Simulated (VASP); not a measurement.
NaTe4:

```
CELL_PARAMETERS angstrom
6.27167 0.00000 0.00000
0.00000 6.27167 0.00000
0.00000 0.00000 3.44565
ATOMIC_POSITIONS crystal
Na 0.00000 0.00000 0.50000
Te 0.25000 0.75000 0.00000
Te 0.25000 0.25000 0.00000
Te 0.75000 0.75000 0.00000
Te 0.75000 0.25000 0.00000
```

The cell was built by a generator and needn't be a form met in nature.

```yaml
Program: VASP 6.6.1
Task: relaxation of cell and atoms
Functional: PBE
Dispersion: D3(BJ)
Potentials_or_basis: VASP PAW PBE potentials, release 64 (Na_pv, Te)
Cutoff: 600 eV
k_mesh: 4 × 4 × 6
Occupations: gaussian, width 0.1 eV
Spin: no spin polarisation
```

At the start: pressure 7.2 GPa; volume 27.11 Å³/atom.

**Question.** How do energy, volume and symmetry change on relaxing?

**Answer.** Over 17 steps the energy falls by 254.7 meV/atom and the volume is 34.36 Å³/atom (+26.8 %); space group P4/mmm (No. 123, to 0.05 Å).

Step by step:
```csv
step,energy change (eV),largest force (eV/Å),pressure (GPa),volume (Å³)
1,0.0000,1.4862,7.22,135.53
2,-0.6289,0.4660,-2.04,160.87
3,-0.6329,0.5161,-1.53,158.45
4,-0.9165,0.0887,-0.45,157.02
5,-1.0480,0.5577,2.30,154.48
6,-1.0560,0.4235,1.65,155.02
7,-1.1701,0.4918,0.90,162.76
8,-1.1913,0.5397,0.65,167.32
9,-1.1695,0.6667,0.49,176.27
10,-1.1940,0.5666,0.57,169.66
11,-1.2394,0.1638,-1.00,174.72
12,-1.2399,0.1993,-0.87,174.20
13,-1.2714,0.0091,0.10,170.53
14,-1.2714,0.0071,0.12,170.56
15,-1.2714,0.0020,0.09,170.63
16,-1.2726,0.0038,0.07,171.22
17,-1.2733,0.0087,0.07,171.79
```

Final structure:
```xyz
5
Lattice="6.1598 0.0000 0.0000 0.0000 6.1598 0.0000 0.0000 0.0000 4.5275" Properties=species:S:1:pos:R:3 pbc="T T T"
Na    0.0000    0.0000    2.2638
Te    1.5909    4.5689    0.0000
Te    1.5909    1.5909    0.0000
Te    4.5689    4.5689    0.0000
Te    4.5689    1.5909    0.0000
```

Caveat: the volume moved by over 15 % at a fixed basis, so the end points are rough.

Run time: the PBE+D3(BJ) cell relaxation behind this (5 atoms in its input) took 8.2 min on one MPI rank of Intel Xeon Platinum 8559C (Emerald Rapids). Command: `mpirun -np 1 vasp_std > vasp.out`. The host was shared with other jobs.

Checking the settings:

The output of the VASP run above holds a warning:

```
Your highest band is occupied at some k-points! Unless you are
performing a calculation for an insulator or semiconductor, without
unoccupied bands, you have included TOO FEW BANDS!! Please increase
the parameter NBANDS in file INCAR to ensure that the highest band
is unoccupied at all k-points. It is always recommended to include
a few unoccupied bands to accelerate the convergence of
molecular-dynamics runs (even for insulators or semiconductors),
since the presence of unoccupied bands improves wavefunction
prediction and helps to suppress 'band-crossings'.
```

With 19 bands the highest one wasn't always empty. A run without an empty band can't tell whether further states should be occupied, and if they should, its results are off.

The run was repeated with this line in the INCAR, all else as before:

```
NBANDS = 27
```

The warning no longer appears.

|  | first run | second run |
| --- | --- | --- |
| relaxed volume per atom (Å³) | 34.36 | 34.59 |
| relaxed length of the first cell vector (Å) | 6.160 | 6.161 |
| relaxed length of the third cell vector (Å) | 4.528 | 4.557 |

The relaxed cell differs a little between the runs, which may also reflect where each relaxation stopped.

Both runs used VASP 6.6.1, the later one in a build with local bug fixes that don't change this comparison. The second took 10 min on one core of an Intel Xeon 6975P-C, on a shared host.
